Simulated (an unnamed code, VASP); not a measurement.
**Cross-check of BAs between VASP and the unnamed code**

Wanted: the spread between two codes on one cell, functional and k mesh. The structure shown comes from an earlier run, which isn't shown and may have moved the atoms alone.

Program: the unnamed code. Level of theory: plane waves, with VASP 6.6.1 beside it; PBEsol. Results are calculated unless marked as measured.

### 1. Starting point

The structure is cubic, space group F-43m (No. 216). Conventional cell: a = 7.994 Å, b = 7.994 Å, c = 7.994 Å, α = 90.00°, β = 90.00°, γ = 90.00°. Nearest to B lie 4 As at 3.46 Å. Nearest to As lie 4 B at 3.46 Å. Farther neighbours are not listed.

Structure file:

```cif
data_structure
_symmetry_space_group_name_H-M 'F-43m'
_symmetry_Int_Tables_number 216
_cell_length_a 7.9942
_cell_length_b 7.9942
_cell_length_c 7.9942
_cell_angle_alpha 90.000
_cell_angle_beta 90.000
_cell_angle_gamma 90.000
_cell_volume 510.89
loop_
_atom_site_label
_atom_site_type_symbol
_atom_site_symmetry_multiplicity
_atom_site_Wyckoff_symbol
_atom_site_fract_x
_atom_site_fract_y
_atom_site_fract_z
_atom_site_occupancy
B1 B 4 a 0.00000 0.00000 0.00000 1
As1 As 4 d 0.25000 0.25000 0.75000 1
```

### 2. The unnamed code: elastic constants, PBEsol, pair 1

The unnamed code runs on its default PAW (the set named soft_2) files.

Elastic constants are differences of stresses under small strains, so they test the stress and the mesh.

File input.yaml:

```yaml
crystal:
  lattice:
    - [0.0, 3.9971171296, 3.9971171296]
    - [3.9971171296, 0.0, 3.9971171296]
    - [3.9971171296, 3.9971171296, 0.0]
  atoms:
    - { symbol: B, position: [0.0, 0.0, 0.0] }
    - { symbol: As, position: [0.25, 0.25, 0.25] }
kpoints:
  mp_grid: { grid: [1, 1, 1] }
hamiltonian:
  xc: pbesol
scf:
  occupations: { method: gaussian, width: 0.02 }
output:
  forces: true
  stress: true
  eigenvalues: true
elastic:
  mode: relaxed_ion
  stencil: two_point
```

The run is started by

```bash
$ dft run input.yaml --threads 4 --pin off --max-ram 8192MiB --backend cpu --events-out ev --progress --plain --runs-dir out
```

Numbers of over 12 decimals in the logs are rounded to 6 here.

The program printed:

```text
Engine: dft, aarch64-unknown-linux-gnu
Pseudopotentials: kind: paw
Pseudopotential: B, paw, valence charge 3, recommended cutoff 420 eV (normal), B.paw
Pseudopotential: As, paw, valence charge 15, recommended cutoff 420 eV (normal), As.paw
Functional definition: PBEsol
  exchange = pbesol_x
  correlation = pbesol_c
Crystal: 2 atoms, lattice volume = 127.723 Å³
Basis set: ecut = 420 eV, 2445 PW (Γ), exchange–correlation on 80×80×80 points (8 copies of the dense FFT grid, shifted against one another)
Bands: 13, of which v1, the nominal top of the filled ones, is band 9 counted from 1 (8 counted from 0)
Symmetry: 24 space group operations
Space group: F-43m (ITA 216), of the structure as read, at distance tolerance 5.0e-5 Å
k-points: 1
Non-local potential: B, projectors of the file, l = 0: 2, l = 1: 2, l = 2: 1
Non-local potential: As, projectors of the file, l = 0: 2, l = 1: 2, l = 2: 3, l = 3: 1
PAW form: soft (Blöchl's): semilocal exchange-correlation on the pseudo side does not see the compensation charge
PAW frozen core: B, regenerated for the run's functional, and the local potential with it (the file was generated under x = pbe(κ = 0.804, μ = 0.219515), c = pbe(β = 0.066725))
PAW frozen core: As, regenerated for the run's functional, and the local potential with it (the file was generated under x = pbe(κ = 0.804, μ = 0.219515), c = pbe(β = 0.066725))
PAW one-centre angular grid: B, 110 points (default); XC on 64 Gauss nodes
PAW one-centre angular grid: As, 590 points (default); XC on 64 Gauss nodes
Initial density: superposition of atomic densities (neutral atoms: chi_scale 0, normalization atom), corrected by the library's trained network
Initial wavefunctions: pseudopotential atomic-orbital guess
Functional: x = pbesol(κ = 0.804, μ = 0.123457), c = pbesol(β = 0.046)
SCF iter   1: F=—  HF=-4955.045694 eV  |F-HF|=—  |Δ(HF+E_count)|=         —  Δρ=1.14e-2  dr2=5.41e-1  ethr=1.77e-3  ⟨swp⟩=7.0  Hψ=69  notcnv=0
preconditioner: auto → LDOS  [insulator: Δε(μ)=1.633 eV  Ē_g=4.367 eV  σ=0.020 eV  W_gap=0.67  n_scr=14 (ndim 8)  ℏωp=9.3 eV  f_vac=0.308  D(μ)=154.26/eV (n_scr^D=6878)  ε∞_Penn≈5.5  β→1.0]
SCF iter   2: F=—  HF=-4955.006862 eV  |F-HF|=—  |Δ(HF+E_count)|=   3.88e-2  Δρ=8.37e-3  dr2=3.12e-1  ethr=1.77e-3  ⟨swp⟩=2.0  Hψ=24  notcnv=0
SCF iter   3: F=—  HF=-4955.008921 eV  |F-HF|=—  |Δ(HF+E_count)|=   2.06e-3  Δρ=7.78e-3  dr2=2.82e-1  ethr=1.73e-3  ⟨swp⟩=1.0  Hψ=13  notcnv=0
SCF iter   4: F=—  HF=-4954.997731 eV  |F-HF|=—  |Δ(HF+E_count)|=   1.12e-2  Δρ=7.48e-3  dr2=2.52e-1  ethr=1.56e-3  ⟨swp⟩=1.0  Hψ=13  notcnv=0
SCF iter   5: F=—  HF=-4954.994660 eV  |F-HF|=—  |Δ(HF+E_count)|=   3.07e-3  Δρ=7.52e-3  dr2=2.51e-1  ethr=1.40e-3  ⟨swp⟩=1.0  Hψ=13  notcnv=0
SCF iter   6: F=—  HF=-4954.980712 eV  |F-HF|=—  |Δ(HF+E_count)|=   1.39e-2  Δρ=4.73e-3  dr2=8.77e-2  ethr=1.39e-3  ⟨swp⟩=1.0  Hψ=13  notcnv=0
SCF iter   7: F=—  HF=-4954.975402 eV  |F-HF|=—  |Δ(HF+E_count)|=   5.31e-3  Δρ=1.78e-3  dr2=2.51e-3  ethr=4.87e-4  ⟨swp⟩=2.0  Hψ=16  notcnv=0
SCF iter   8: F=—  HF=-4954.980844 eV  |F-HF|=—  |Δ(HF+E_count)|=   5.44e-3  Δρ=2.63e-4  dr2=2.40e-4  ethr=1.39e-5  ⟨swp⟩=2.0  Hψ=29  notcnv=0
SCF iter   9: F=—  HF=-4954.980860 eV  |F-HF|=—  |Δ(HF+E_count)|=   1.58e-5  Δρ=5.22e-5  dr2=1.22e-5  ethr=1.33e-6  ⟨swp⟩=2.0  Hψ=14  notcnv=0
SCF iter  10: F=—  HF=-4954.980860 eV  |F-HF|=—  |Δ(HF+E_count)|=   4.41e-7  Δρ=4.20e-6  dr2=3.20e-8  ethr=6.78e-8  ⟨swp⟩=1.0  Hψ=13  notcnv=0
[...]
SCF iter  14: F=—  HF=-4954.980860 eV  |F-HF|=—  |Δ(HF+E_count)|=  9.09e-13  Δρ=1.38e-8  dr2=6.62e-13  ethr=7.76e-14 (applied; sched 1.00e-12)  ⟨swp⟩=2.0  Hψ=23  notcnv=0
SCF iter  15: F=-4954.980860 eV  HF=-4954.980860 eV  |F-HF|=2.73e-12  |Δ(HF+E_count)|=  2.73e-12  Δρ=2.14e-9  dr2=1.27e-14  ethr=1.00e-12  ⟨swp⟩=4.0  Hψ=37  notcnv=0
smearing: bands 7 to 9 share 4.000 electrons (bands counted from 0; each is filled to between 0.6667 and 0.6667 of a full level; at each k-point the levels lie within 1.3e-14 eV, against a smearing width of 0.0200 eV). These levels lie on atom 1 (counted from 0 in the run's list of atoms), on whose pseudo-atomic orbitals the least share of any combination of these levels is 0.813. The entropy term TS of this state is 0.0309 eV
SCF 1 converged in 15 iterations: F = -4954.980860 eV  dr2 = 1.27e-14
[...]
SCF iter   3: F=—  HF=-4957.984988 eV  |F-HF|=—  |Δ(HF+E_count)|=   1.11e-7  Δρ=2.51e-6  dr2=9.96e-9  ethr=6.99e-11  ⟨swp⟩=2.0  Hψ=14  notcnv=0
SCF iter   4: F=—  HF=-4957.984988 eV  |F-HF|=—  |Δ(HF+E_count)|=  1.05e-10  Δρ=1.18e-6  dr2=2.20e-9  ethr=5.54e-11  ⟨swp⟩=1.0  Hψ=13  notcnv=0
SCF iter   5: F=—  HF=-4957.984988 eV  |F-HF|=—  |Δ(HF+E_count)|=  9.09e-12  Δρ=6.97e-7  dr2=7.74e-10  ethr=1.22e-11  ⟨swp⟩=1.0  Hψ=13  notcnv=0
SCF iter   6: F=—  HF=-4957.984988 eV  |F-HF|=—  |Δ(HF+E_count)|=  1.00e-11  Δρ=3.83e-7  dr2=2.34e-10  ethr=4.30e-12  ⟨swp⟩=1.0  Hψ=13  notcnv=0
SCF iter   7: F=—  HF=-4957.984988 eV  |F-HF|=—  |Δ(HF+E_count)|=  3.64e-12  Δρ=2.04e-7  dr2=6.66e-11  ethr=1.30e-12  ⟨swp⟩=1.0  Hψ=13  notcnv=0
SCF iter   8: F=—  HF=-4957.984988 eV  |F-HF|=—  |Δ(HF+E_count)|=  2.73e-12  Δρ=1.26e-7  dr2=2.55e-11  ethr=3.70e-13 (applied; sched 1.00e-12)  ⟨swp⟩=1.0  Hψ=13  notcnv=0
[...]
smearing: bands 8 to 9 share 2.358 electrons (they would hold 2.000 with every lower band full and every higher one empty; bands counted from 0; each is filled to between 0.5270 and 0.6520 of a full level; at each k-point the levels lie within 4.6e-3 eV, against a smearing width of 0.0200 eV). These levels lie on atom 1 (counted from 0 in the run's list of atoms), on whose pseudo-atomic orbitals the least share of any combination of these levels is 0.818. The entropy term TS of this state is 0.0291 eV
smearing: bands 8 to 9 share 2.000 electrons (bands counted from 0; each is filled to between 0.4309 and 0.5691 of a full level; at each k-point the levels lie within 4.9e-3 eV, against a smearing width of 0.0200 eV). These levels lie on atom 1 (counted from 0 in the run's list of atoms), on whose pseudo-atomic orbitals the least share of any combination of these levels is 0.915. The entropy term TS of this state is 0.0222 eV
2 of the elastic batch's strained cells closed on another state than the unstrained crystal's, so that the constants are between two states. The farthest is the member of strain η4, δ = +2.0e-3: the two states' filled orbitals part by 0.991, averaged over the k-points, and by 0.991 at one (0: one state; 1: an orbital that one fills and the other leaves empty or, under typed occupations or an excitation over a fill by count, two orbitals of unlike fill that trade places); up to 0.900 and 0.900 are taken as one state's
WARN: C44 and the rest of its column (C14 to C64, from strain 23), every constant that the crystal's symmetry builds from them, which can be the whole tensor where fewer than six strains are applied, and every modulus and the stability verdict built on them may be wrong in sign or size. Seen: in the pair of strain-23 cells at ±0.0020; in the cell at −0.0020 the ions' relaxation parts from the harmonic prediction from its forces and displacements by 25043 %; the limit at this strain's size is 2.00 %. Do: rerun the whole batch at denser k-point meshes (`kpoints.mp_grid`) until the constants change by less than you need. [rest of the remark cut]
SCF converged after 15 iterations
Free energy (F): -4954.980860 eV
Harris-Foulkes:  -4954.980860 eV  (|F-HF|=2.73e-12)
Internal energy: -4954.950008 eV  (E = F + TS)
E sigma→0 (E₀):  -4954.965434 eV
Entropy (-TS):   -0.030852 eV (-15.426 meV/atom)
Fermi energy:    -1.263861 eV
--- Per-component energies (eV) ---
  E_band       = -398.969222
  E_kinetic    = 131.645605
  E_local      = -2868.235238  (includes V_loc(G=0)·N_el)
  E_nonlocal   = -652.248956
  E_hartree    = 1431.073806
  E_xc         = -100.427789
  E_vxc        = -103.611233  (∫ρ·V_xc dr)
  E_paw        = -1866.491950  (= ΣΔE_a)
  E_vpaw       = 231.332978  (= ΣTr[D̂ρ^β])
  E_aug_tail   = 0.000008  (compensation charges beyond the density's cutoff)
  E_ewald      = -1031.246633
  E_core_change = 0.981140  (= ΣΔE_core)
  E_smearing   = -0.030852  (= −TS)
  E_closure    = 0.000000  (closes the sum)
  Σ components = -4954.980860   (vs F -4954.980860, Δ=0.00e0)
--- Forces (eV/Å), atoms counted from 1 ---
  atom   1  B     -0.00000000    -0.00000000    -0.00000000
  atom   2  As     0.00000000    -0.00000000     0.00000000
  max |Σ_I F_I| component: 7.40e-28 eV/Å
--- Stress (GPa, compression-positive) ---
        0.001985      -0.000000       0.000000
        0.000000       0.001985       0.000000
        0.000000       0.000000       0.001985
  P = ⅓ Tr σ = 0.0020 GPa (0.020 kbar)
--- Band table (eV) ---
  k-point 0: bands = [... 5 lower, -10.3959, -5.8174, -1.2700, -1.2700, -1.2700, 0.2072, 0.2072, 0.2072]
--- Elastic constants: 2 strain directions × 2 members + reference (group order 24) ---
  dense FFT box of the reference and of every strained cell: 40×40×40
  strains applied: 11, 23; error gains: componentwise 1.00 (the most a stress slope's error grows in a printed constant), spectral 1.73 (1 for all six strains in a standard setting)
  C = ∂σ_k/∂η_j (tension-positive GPa; Voigt order 11 22 33 23 13 12):
       -14.085     15.471     15.471     -0.000      0.000      0.000
        15.471    -14.085     15.471     -0.000     -0.000     -0.000
        15.471     15.471    -14.085     -0.000      0.000     -0.000
        -0.000     -0.000      0.000  -3731.420      0.000      0.000
        -0.000      0.000      0.000     -0.000  -3731.420     -0.000
         0.000     -0.000      0.000     -0.000     -0.000  -3731.420
  reference stress σ⁰ (GPa):     -0.002     -0.002     -0.002     -0.000     -0.000     -0.000
  C* (energy form; C + prestress term) asymmetry max|C*_kj − C*_jk| = 5.329e-15 GPa — a small one proves nothing (zero by symmetry where the batch's group is 432, −43m or m−3m); a large one is finite-difference/SCF noise where every solve meets its electron count
  moduli (Voigt/Reuss/Hill, GPa): K = 5.62/5.62/5.62   G = -2244.76/-36.73/-1140.74   E = 51.33   ν = -1.022
  mechanically stable: NO (min eigenvalue of sym C = -3731.42 GPa)
  harmonic check of the ions' relaxations: strain 23: 1 of 1 pair far from harmonic (see the warning)
  the stresses are not corrected for the forces that the relaxations left standing (`elastic.f_tol`)
  strain η (Voigt 11):  stress-route row diagonal C_11 = -14.08 GPa, energy-path curvature d²(F+E_count+ΔE)/dδ²/Ω₀ = -13.82 GPa
         δ    σ_11 (GPa)             F (eV)   n_scf  n_hpsi   n_pw
    -2.000e-3       0.0262       -4954.9808988      17     381   2445   relax 0 steps, max|allowed force component| 4.08e-28 eV/Å
     2.000e-3      -0.0301       -4954.9809213      12     303   2461   relax 0 steps, max|allowed force component| 6.06e-28 eV/Å
  strain η (Voigt 23):  stress-route row diagonal C_44 = -3731.42 GPa, energy-path curvature d²(F+E_count+ΔE)/dδ²/Ω₀ = -1884210.04 GPa
         δ    σ_23 (GPa)             F (eV)   n_scf  n_hpsi   n_pw
    -2.000e-3       7.4628       -4957.9849877      10     244   2445   relax 10 steps, max|allowed force component| 6.97e-9 eV/Å
     2.000e-3      -7.4628       -4957.9849877      10     244   2445   relax 10 steps, max|allowed force component| 2.20e-9 eV/Å
```

The job ended after 12 s (4 threads of Arm Neoverse V1, shared host; peak memory 0.33 GiB).

### Going back: too coarse a k mesh for elastic constants

The input and log of the run discussed here aren't shown above.

The elastic constants of VASP's elastic run of BAs at PBEsol with ENCUT = 500 and a volume of 63.86 Å³ an atom come from the Γ point alone. They are small differences of stresses, which magnify any error of sampling. Where there is no gap, a strain also moves states across the Fermi level, and with few k points each crossing weighs heavily, so the shear constants above all can be far off. VASP doesn't warn of that. The tensor has a negative eigenvalue, which would make the crystal mechanically unstable.

Below, "first run" is VASP's elastic run of BAs at PBEsol with ENCUT = 500 and a volume of 63.86 Å³ an atom. The reruns have denser meshes. The cell needs mending first: a single point on a 10×10×10 mesh shows a stress of up to 5.6 GPa on it. It is relaxed there (ISIF = 3; 2 runs), which takes its volume from 63.86 to 13.63 Å³ an atom, and the series runs on that cell. The relaxation frees the cell's shape and the atoms too, within their symmetry. So the new constants are those of the relaxed structure (space group No. 216), which lies 4.271 eV an atom below the first run's on that mesh, and needn't be the material's lowest. Changes from the first run's INCAR to the rerun's:

```diff
+KPAR = 4
```

The rerun's KPOINTS:

```
Automatic mesh
0
Gamma
12 12 12
0 0 0
```

KPAR sets how the ranks divide the work, and VASP may round the number of bands up to suit it. The runs side by side:

| run | k mesh | volume (Å³/atom) | C11 (GPa) | C12 (GPa) | C44 (GPa) |
| --- | --- | --- | --- | --- | --- |
| first run | 1×1×1 | 63.86 | -13.9 | 15.4 | -4.7 |
| the same again | 1×1×1 | 63.86 | -13.9 | 15.4 | -4.7 |
| test | 8×8×8 | 13.63 | 276.3 | 73.0 | 148.5 |
| rerun | 12×12×12 | 13.63 | 276.4 | 72.9 | 148.7 |

The last two rows agree within 0.2 GPa, so the tabulated values have converged to about that. The first run was on 2 MPI ranks of AMD EPYC 9R14 (Zen 4), shared host. The later ones used another build of VASP 6.6.1, on AMD EPYC (Zen 3 and Zen 4) in virtual machines on shared hosts.

C11 goes from -13.9 to 276.4 GPa, C12 goes from 15.4 to 72.9 GPa and C44 goes from -4.7 to 148.7 GPa. The rerun's tensor is that of a stable crystal, so the instability came from the set-up. The first constants, modes and cell are no properties of BAs. The unnamed code's run of that pair had the same setting and wasn't repeated, so the pair only shows how the two programs differ on such a set-up.

[end of part 1 of 3]

[Lines on the potential files, build, host, timing and source positions are cut from VASP's logs without a mark.]

[Logs are printed without paths, hosts, clocks, repeated set-up lines and the standing remarks that a program may print on its own settings, such as how far it seeks lower states.]

[Hosts, paths, dates, database ids (printed as entryN), source tags and the programs' standing remarks are cut or masked in the printed files.]

[VASP runs that did not converge can be left out without a line of their own.]
